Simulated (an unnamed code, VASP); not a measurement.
# Cross-check of GaP between VASP and the unnamed code, part 2 of 2

Wanted: the spread between two codes on one cell, functional and k mesh. The cell is taken from a series of runs on this material, whose earlier steps may have relaxed, scaled, displaced or heated it; both programs get it as it stands.

VASP 6.6.1 and the unnamed code.

So far: Starting point; VASP: G0W0 gap, r2SCAN.

**3. The unnamed code: G0W0 gap, r2SCAN**

Level of this step: the unnamed code beside VASP: G0W0 on Kohn-Sham DFT, plane waves, r2SCAN (unnamed code).

The unnamed code runs on its PAW soft_1 files.

The same cell, functional and mesh now go to the unnamed code, which takes its cutoff from its data sets.

File input.yaml:

```yaml
crystal:
  lattice:
    - [0.0, 2.72525, 2.72525]
    - [2.72525, 0.0, 2.72525]
    - [2.72525, 2.72525, 0.0]
  atoms:
    - { symbol: Ga, position: [0.0, 0.0, 0.0] }
    - { symbol: P, position: [0.25, 0.25, 0.25] }
kpoints:
  mp_grid: { grid: [6, 6, 6] }
hamiltonian:
  xc: r2scan
  pseudopotentials: { kind: paw, paw: { folder: soft_1 } }
scf:
  occupations: { method: fixed }
gw:
  n_empty_bands: 91
  ecut_chi: 100
  qp_bands: [v2, c2]
  qp_kpoints: band_edges
  screening: { model: contour_deformation }
```

Started as:

```bash
$ dft run input.yaml --threads 3 --pin off --max-ram 92160MiB --backend cuda --events-out ev --progress --plain --runs-dir out --devices 1 --max-vram 13GiB
```

Numbers of over 12 decimals in the logs are rounded to 6 here.

The log of the run:

```text
GPUs: using 1 of 1 available (devices: 1).
Engine: dft, x86_64-unknown-linux-gnu
Pseudopotentials: kind: paw
Pseudopotential: Ga, paw, valence charge 13, recommended cutoff 500 eV (meta_gga), soft_1/Ga.paw
Pseudopotential: P, paw, valence charge 5, recommended cutoff 500 eV (meta_gga), soft_1/P.paw
Functional definition: r2SCAN
  parameter k0 = 0.174
  parameter k1 = 0.065
  parameter a1 = 4.9479
  exchange = r2scan_x(k0 = k0, k1 = k1, a1 = a1)
  correlation = r2scan_c
device memory: the entry about to start is reckoned to put 0.6 GiB on a device that reports 57.0 GiB free (of which the cap on the GPU budget leaves the run 13.0 GiB)
GPU FFT provider: cuFFT
GPU libraries: cuBLAS 13.8.2, cuFFT 12.4.0, cuSOLVER 12.3.4
Crystal: 2 atoms, lattice volume = 40.481 Å³
Basis set: ecut = 500 eV, 965 PW (Γ), exchange–correlation on 120×120×120 points (64 copies of the dense FFT grid, shifted against one another)
Bands: 13, of which v1, the nominal top of the filled ones, is band 9 counted from 1 (8 counted from 0)
Symmetry: 24 space group operations
Space group: F-43m (ITA 216), of the structure as read, at distance tolerance 3.4e-5 Å
k-points: 16 of 216 (time reversal used)
Non-local potential: Ga, projectors of the file, l = 0: 2, l = 1: 2, l = 2: 3, l = 3: 1
Non-local potential: P, projectors of the file, l = 0: 2, l = 1: 2, l = 2: 1
PAW form: soft (Blöchl's): semilocal exchange-correlation on the pseudo side does not see the compensation charge
PAW frozen core: Ga, regenerated for the run's functional (the file was generated under x = pbe(κ = 0.804, μ = 0.219515), c = pbe(β = 0.066725))
PAW frozen core: P, regenerated for the run's functional (the file was generated under x = pbe(κ = 0.804, μ = 0.219515), c = pbe(β = 0.066725))
PAW one-centre angular grid: Ga, 590 points (default); XC on 160 Gauss nodes
PAW one-centre angular grid: P, 302 points (default); XC on 160 Gauss nodes
Initial density: superposition of atomic densities (chi_scale 0.1, normalization cell, long waves kept (reshape's long-wave potential 0.00 eV rms))
Initial wavefunctions: pseudopotential atomic-orbital guess
GPU buffer pool allocated for 27000 grid points (all kernels)
GPU transforms: local potential and band sums: pruned to the plane-wave sphere, on 30×30×30
Functional: x = r2scan, c = r2scan; τ floored in thin density (d = 2e-4 eV/Å³)
SCF iter   1: F=—  HF=-4550.475266 eV  |F-HF|=—  |Δ(HF+E_count)|=         —  Δρ=5.03e-2  dr2=6.79e-1  dr2_τ=1.73e-2  ethr=3.10e-3  ⟨swp⟩=4.9  Hψ=1121  notcnv=0  defer=26
preconditioner: auto → none  [insulator: Δε(μ)=2.139 eV  Ē_g=16.233 eV  n_scr=14 (ndim 8)  ℏωp=24.8 eV  f_vac=0.000  ε∞_Penn≈3.3]
SCF iter   2: F=—  HF=-4550.454521 eV  |F-HF|=—  |Δ(HF+E_count)|=   2.07e-2  Δρ=2.33e-2  dr2=1.09e-1  dr2_τ=8.55e-4  ethr=3.10e-3  ⟨swp⟩=2.1  Hψ=391  notcnv=0  defer=26
SCF iter   3: F=—  HF=-4550.478596 eV  |F-HF|=—  |Δ(HF+E_count)|=   2.41e-2  Δρ=5.32e-3  dr2=7.93e-3  dr2_τ=4.15e-4  ethr=6.03e-4  ⟨swp⟩=2.0  Hψ=246  notcnv=0  defer=26
SCF iter   4: F=—  HF=-4550.477967 eV  |F-HF|=—  |Δ(HF+E_count)|=   6.29e-4  Δρ=8.15e-4  dr2=1.37e-4  dr2_τ=1.80e-6  ethr=4.41e-5  ⟨swp⟩=2.1  Hψ=305  notcnv=0  defer=27
SCF iter   5: F=—  HF=-4550.477934 eV  |F-HF|=—  |Δ(HF+E_count)|=   3.33e-5  Δρ=1.91e-4  dr2=1.56e-5  dr2_τ=2.54e-7  ethr=7.62e-7  ⟨swp⟩=2.0  Hψ=389  notcnv=0  defer=27
SCF iter   6: F=—  HF=-4550.477928 eV  |F-HF|=—  |Δ(HF+E_count)|=   5.93e-6  Δρ=7.35e-5  dr2=2.79e-6  dr2_τ=1.20e-8  ethr=8.67e-8  ⟨swp⟩=2.1  Hψ=347  notcnv=0  defer=5
SCF iter   7: F=—  HF=-4550.477927 eV  |F-HF|=—  |Δ(HF+E_count)|=   1.06e-6  Δρ=1.30e-5  dr2=1.01e-7  dr2_τ=2.99e-10  ethr=1.55e-8  ⟨swp⟩=2.0  Hψ=350  notcnv=0  defer=7
SCF iter   8: F=-4550.477927 eV  HF=-4550.477927 eV  |F-HF|=1.05e-9  |Δ(HF+E_count)|=   4.17e-8  Δρ=1.30e-6  dr2=1.08e-9  dr2_τ=5.09e-12  ethr=5.56e-10  ⟨swp⟩=5.2  Hψ=1023  notcnv=0
SCF 1 converged in 8 iterations: F = -4550.477927 eV  dr2 = 1.08e-9
  greatest PAW one-centre occupation: 0.993 electrons in one spin orbital (limit 2), on the Ga atom at site 0 (counted from 0), in its partial waves of l = 2
device memory: the entry about to start is reckoned to put 0.7 GiB on a device that reports 60.1 GiB free (of which the cap on the GPU budget leaves the run 13.0 GiB)
NSCF: frozen V_eff on 16 k-points, pencils in batches of 32, up to order 52
the band table was solved once the SCF had ended and its energy, with any forces and stress, was formed, with the checks that follow a solve (1284 applications of the Hamiltonian). They found nothing against the state; the energy, forces and stress were not computed again (output.eigenvalues in the input reference)
device memory: the entry about to start is reckoned to put 2.3 GiB on a device that reports 59.1 GiB free (of which the cap on the GPU budget leaves the run 13.0 GiB)
NSCF: frozen V_eff on 16 k-points
G₀W₀ screening: q 1/16
[... further progress lines ...]
device memory: the entry about to start is reckoned to put 0.4 GiB on a device that reports 47.5 GiB free (of which the cap on the GPU budget leaves the run 13.0 GiB)
NSCF: frozen V_eff on 1 k-points
device memory: the entry about to start is reckoned to put 0.4 GiB on a device that reports 47.5 GiB free (of which the cap on the GPU budget leaves the run 13.0 GiB)
NSCF: frozen V_eff on 1 k-points
SCF converged after 8 iterations
Free energy (F): -4550.477927 eV
Harris-Foulkes:  -4550.477927 eV  (|F-HF|=1.05e-9)
Internal energy: -4550.477927 eV  (E = F + TS)
E sigma→0 (E₀):  -4550.477927 eV
Fermi energy:    6.888977 eV
--- Per-component energies (eV) ---
  E_band       = -67.726571
  E_kinetic    = 180.143370
  E_local      = -1677.825524  (includes V_loc(G=0)·N_el)
  E_nonlocal   = -58.958957
  E_hartree    = 1018.487623
  E_xc         = -125.732350
  E_vxc        = -123.130626  (∫ρ·V_xc dr)
  E_paw        = -2573.203268  (= ΣΔE_a)
  E_vpaw       = -430.821590  (= ΣTr[D̂ρ^β])
  E_aug_tail   = 0.000030  (compensation charges beyond the density's cutoff)
  E_vtau       = 5.890447  (kinetic-family band-sum trace: ∫τ·v_τ [+ j·A + Jᵃ·Aᵃ] dr)
  E_ewald      = -1312.644944
  E_core_change = -0.743908  (= ΣΔE_core)
  E_smearing   = -0.000000  (= −TS)
  E_closure    = 0.000000  (closes the sum)
  Σ components = -4550.477927   (vs F -4550.477927, Δ=0.00e0)
--- Band table (eV; the first three rows and the last of 16) ---
  k-point 0: bands = [... 5 lower, -6.1354, 6.8890, 6.8890, 6.8890, 9.2549, 11.0600, 11.0600, 11.0600]
  k-point 1: bands = [... 5 lower, -5.7596, 4.4773, 6.5023, 6.5023, 9.7174, 11.6354, 11.6354, 12.3670]
  k-point 2: bands = [... 5 lower, -4.7668, 1.5297, 5.9401, 5.9401, 9.1655, 12.0269, 12.0269, 15.0710]
  k-point 15: bands = [... 5 lower, -2.9670, 0.0917, 3.3819, 3.5054, 10.6709, 10.8777, 14.9477, 14.9902]
--- G₀W₀: contour deformation, 6 samples at zero and on the imaginary axis and 1 off it, 216 q-points, 91 empty bands' worth ---
  eigenvalues of the whole cell's RPA ε∞ on this k-mesh (on a slab, of 1 + 4πα/V) = 10.0804, 10.0804, 10.0804; static W/v taken at q = 0 is 0.099203
  bands read: the sum over 100 bands ends inside a degenerate multiplet in 4 slots, whose members it reads at an even weight; the widest, k=0: bands 99 to 101 (counted from 1) at 2/3 each
  gw.qp_kpoints: band_edges: 9 of 16 stored k-points solved, in 1 pass; an edge of the gap read off the rows below is read off those points alone
    valence top: of the k-points left out ik 8 came nearest to being solved in a further pass, in band 9 (counted from 1, as in the quasiparticle table): it holds the edge there only if its correction is more favourable than any solved in that band by at least 0.536 eV; those differ by 0.053 eV
    conduction bottom: of the k-points left out ik 11 came nearest to being solved in a further pass, in band 10 (counted from 1, as in the quasiparticle table): it holds the edge there only if its correction is more favourable than any solved in that band by at least 0.902 eV; those differ by 0.270 eV
    ik  band        ε_KS         Σx   Σc(E_QP)       V_xc       Z   E_QP_lin       E_QP  E_QP is
     0     8      6.8890   -17.2187     1.3153   -15.5790  0.7782     6.5636     6.5645  root
     0     9      6.8890   -17.2187     1.3153   -15.5790  0.7782     6.5636     6.5645  root
     0    10      9.2549   -10.4928    -4.0316   -14.7871  0.7891     9.5183     9.5176  root
     0    11     11.0600    -7.4153    -4.1792   -11.9008  0.7858    11.3675    11.3664  root
     1     8      6.5023   -16.9011     1.3951   -15.1771  0.7767     6.1725     6.1735  root
     1     9      6.5023   -16.9011     1.3951   -15.1771  0.7767     6.1725     6.1735  root
     1    10      9.7174    -9.2568    -4.0215   -13.5701  0.7887    10.0100    10.0092  root
     1    11     11.6354    -7.5392    -4.3408   -12.1789  0.7787    11.9354    11.9342  root
     2     8      5.9401   -16.6947     1.5872   -14.7657  0.7732     5.5969     5.5982  root
     2     9      5.9401   -16.6947     1.5872   -14.7657  0.7732     5.5969     5.5982  root
     2    10      9.1655    -9.1281    -3.8561   -13.2488  0.7931     9.4309     9.4302  root
     2    11     12.0269    -7.1699    -4.4460   -11.8742  0.7769    12.2862    12.2852  root
     3     8      5.7172   -16.6523     1.6720   -14.6334  0.7716     5.3690     5.3703  root
     3     9      5.7172   -16.6523     1.6720   -14.6334  0.7716     5.3690     5.3703  root
     3    10      8.9319    -9.2420    -3.7931   -13.2924  0.7942     9.1898     9.1892  root
     3    11     11.9235    -6.9673    -4.3980   -11.6009  0.7799    12.1599    12.1591  root
     4     8      5.8461   -16.4575     1.5595   -14.5534  0.7732     5.5002     5.5015  root
     4     9      5.8461   -16.4575     1.5595   -14.5534  0.7732     5.5002     5.5015  root
     4    10      9.9468    -7.8099    -3.9556   -12.0482  0.7910    10.2303    10.2295  root
     4    11     11.1689    -9.1181    -4.2657   -13.5649  0.7794    11.3506    11.3501  root
     6     8      4.2515   -16.1287     2.0146   -13.7469  0.7587     3.8823     3.8843  root
     6     9      5.1905   -16.3677     1.8180   -14.1900  0.7675     4.8291     4.8308  root
     6    10      9.9607    -8.4205    -3.9523   -12.5995  0.7901    10.1879    10.1873  root
     6    11     11.9463    -7.4658    -4.4565   -12.1208  0.7746    12.1454    12.1448  root
[...]
10     8      3.4557   -15.6442     2.3563   -12.8947  0.7463     3.0600     3.0624  root
    10     9      4.4033   -16.1264     2.0923   -13.6594  0.7595     4.0264     4.0286  root
    10    10      9.2180    -7.3567    -3.7578   -11.2396  0.7984     9.3432     9.3431  root
    10    11     10.7540    -7.5541    -4.1547   -11.8802  0.7850    10.9257    10.9254  root
    12     8      4.0843   -16.0487     2.2074   -13.4638  0.7551     3.7047     3.7068  root
    12     9      4.0843   -16.0487     2.2074   -13.4638  0.7551     3.7047     3.7068  root
    12    10      8.7940    -6.8156    -3.6437   -10.4812  0.8035     8.8159     8.8159  root
    12    11      8.9807    -7.8567    -3.7407   -11.7972  0.7966     9.1809     9.1805  root
```

Elapsed: 16 s, on 1 × NVIDIA H100 80GB HBM3 (shared by up to 6 runs) with 3 threads of AMD EPYC 7R13 (Zen 3), shared host; peak memory 1.1 GiB.

**4. Side by side**

Known differences besides the potentials themselves: VASP keeps PBE cores, the unnamed code makes them for the functional; fixed occupations in the unnamed code, narrow Gaussian smearing in VASP; the cutoff is 500 eV in the unnamed code and 430 eV in VASP; the unnamed code integrates over frequency by contour deformation, VASP on a grid of NOMEGA points; the unnamed code's G0W0 levels solve the quasiparticle equation, VASP's are linearised. Total energies have different zeros and are not compared.

Both answers:

```tsv
quantity	unnamed code	VASP	difference
G0W0 gap on the mesh (eV)	2.25	2.25	0.00
Kohn-Sham gap under it (eV)	1.91	1.91	0.00
```

**5. Outcome**

| Item | Value |
| --- | --- |
| difference in G0W0 gap on the mesh (G0W0 gap, r2SCAN) | 0.0013 eV |

**Reading.** The difference in G0W0 gap on the mesh is 0.0013 eV (G0W0 gap, r2SCAN). Such differences can come from data sets, numerical settings and the points named under the comparisons, not from the functional's error against experiment.

[Lines on the potential files, build, host, timing and source positions are cut from VASP's logs without a mark.]

[Logs are printed without paths, hosts, clocks, repeated set-up lines and the standing remarks that a program may print on its own settings, such as how far it seeks lower states.]

[Hosts, paths, dates, database ids (printed as entryN), source tags and the programs' standing remarks are cut or masked in the printed files.]
